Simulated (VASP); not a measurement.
Wanted: the native input for a VASP 6.6.1 run.

```
Task                            : G0W0 quasiparticle levels
Functional                      : PBE
Potentials or basis             : VASP PAW PBE potentials, release 64 (Zr_sv_GW, O_GW)
Cutoff                          : 500 eV
k mesh                          : 6 × 6 × 5
Occupations                     : gaussian, width 0.01 eV
Spin                            : no spin polarisation
Dipole correction               : no
GW scheme                       : G0W0
GW iterations                   : 1
Cutoff of the response function : 150
Frequency points                : 48
Empty bands                     : 282
Further INCAR settings          : ALGO = EVGW0; EDIFF = 1e-08; NBANDS = 306
```

The system is ZrO2.

```
Zr O
1.0
     3.60017    0.00000    0.00000
     0.00000    3.60017    0.00000
     0.00000    0.00000    5.22516
Zr O
2 4
Cartesian
  0.0000 0.0000 0.0000
  1.8001 1.8001 2.6126
  0.0000 1.8001 1.5768
  0.0000 1.8001 4.1894
  1.8001 0.0000 3.6483
  1.8001 0.0000 1.0358
```

The input as run:

POSCAR

```
ZrO2
1.0
    3.6001684600      0.0000000000      0.0000000000
    0.0000000000      3.6001684600      0.0000000000
    0.0000000000      0.0000000000      5.2251560400
Zr O
2 4
Direct
    0.0000000000      0.0000000000      0.0000000000
    0.5000000000      0.5000000000      0.5000000000
    0.0000000000      0.5000000000      0.3017749100
    0.0000000000      0.5000000000      0.8017749100
    0.5000000000      0.0000000000      0.6982250900
    0.5000000000      0.0000000000      0.1982250900
```

INCAR.step1

```
ALGO     = Normal         # electronic algorithm
EDIFF    = 1E-8           # SCF threshold, eV
ENCUT    = 500            # plane-wave cutoff, eV
GGA      = PE             # functional
ISMEAR   = 0              # smearing method
LASPH    = T              # aspherical terms in the spheres
LCHARG   = F              # write CHGCAR
LREAL    = F              # projectors in reciprocal space
LWAVE    = T              # write WAVECAR
NELM     = 60             # most SCF steps
PREC     = Accurate       # precision mode
SIGMA    = 0.01           # smearing width, eV
```

INCAR.step2

```
ALGO     = Exact          # electronic algorithm
EDIFF    = 1E-8           # SCF threshold, eV
ENCUT    = 500            # plane-wave cutoff, eV
GGA      = PE             # functional
ISMEAR   = 0              # smearing method
ISTART   = 1            
LASPH    = T              # aspherical terms in the spheres
LCHARG   = F              # write CHGCAR
LOPTICS  = T              # frequency-dependent dielectric function
LREAL    = F              # projectors in reciprocal space
LWAVE    = T              # write WAVECAR
NBANDS   = 306            # bands
NELM     = 1              # most SCF steps
PREC     = Accurate       # precision mode
SIGMA    = 0.01           # smearing width, eV
```

INCAR.step3

```
ALGO     = EVGW0          # electronic algorithm
EDIFF    = 1E-8           # SCF threshold, eV
ENCUT    = 500            # plane-wave cutoff, eV
ENCUTGW  = 150.0          # cutoff of the response function
GGA      = PE             # functional
ISMEAR   = 0              # smearing method
ISTART   = 1            
LASPH    = T              # aspherical terms in the spheres
LCHARG   = F              # write CHGCAR
LREAL    = F              # projectors in reciprocal space
LWAVE    = F              # write WAVECAR
NBANDS   = 306            # bands
NBANDSGW = 32           
NELMGW   = 1            
NOMEGA   = 48             # frequency points
PREC     = Accurate       # precision mode
PRECFOCK = Fast         
SIGMA    = 0.01           # smearing width, eV
```

KPOINTS

```
k-points
0
Gamma
  6 6 5
```

Potentials or basis: VASP PAW PBE potentials, release 64 (Zr_sv_GW, O_GW).

Run with:

```sh
$ cat potpaw_PBE.64/Zr_sv_GW/POTCAR potpaw_PBE.64/O_GW/POTCAR > POTCAR
$ cp INCAR.step1 INCAR
$ mpirun -np 1 vasp_std > vasp.out
$ cp INCAR.step2 INCAR
$ mpirun -np 1 vasp_std > vasp.out
$ cp INCAR.step3 INCAR
$ mpirun -np 1 vasp_std > vasp.out
```

Results of the run:

```
Quasiparticle gap                                   : 5.58 eV
Least direct quasiparticle gap                      : 5.68 eV
Band gap of the starting levels on the mesh         : 4.08 eV
Least direct gap of the starting levels on the mesh : 4.15 eV
```

Caveat: screening cutoff and mesh are small and nothing is extrapolated, so the quasiparticle values aren't converged.

Run time: 4.3 h on 1 thread of AMD EPYC 9R45 96-Core Processor (Zen 5), with other jobs on the host, peak memory 2.7 GiB.

Checking the settings:

There is a fault in the input of the VASP run above. The frequency grid, with NOMEGA = 48 and OMEGAMAX left to VASP, is too coarse. By default VASP stretches the grid to reach the deepest valence level, and Zr_sv_GW holds deep semicore states, so few points are left for the transitions near the gap.

The run was repeated with these lines in the INCAR, and nothing else changed:

```
NOMEGA = 96
OMEGAMAX = 30
```

A third run, with NOMEGA = 192, tests whether that is enough.

|  | first run | second run | third run |
| --- | --- | --- | --- |
| quasiparticle gap (eV) | 5.58 | 5.53 | 5.52 |
| least direct quasiparticle gap (eV) | 5.68 | 5.62 | 5.62 |

The coarse grid made the gap 0.05 eV wider than the second run's. Refining further moves it by only 0.01 eV, so about 5.52 eV is the value to keep from these settings. The k mesh, the bands and the response cutoff are unchanged, so this says nothing about their convergence.

All runs used VASP 6.6.1, the later ones in a build with local bug fixes that don't change this comparison. The second took 8.4 h on one core of an Intel Xeon Platinum 8375C, on a shared host.
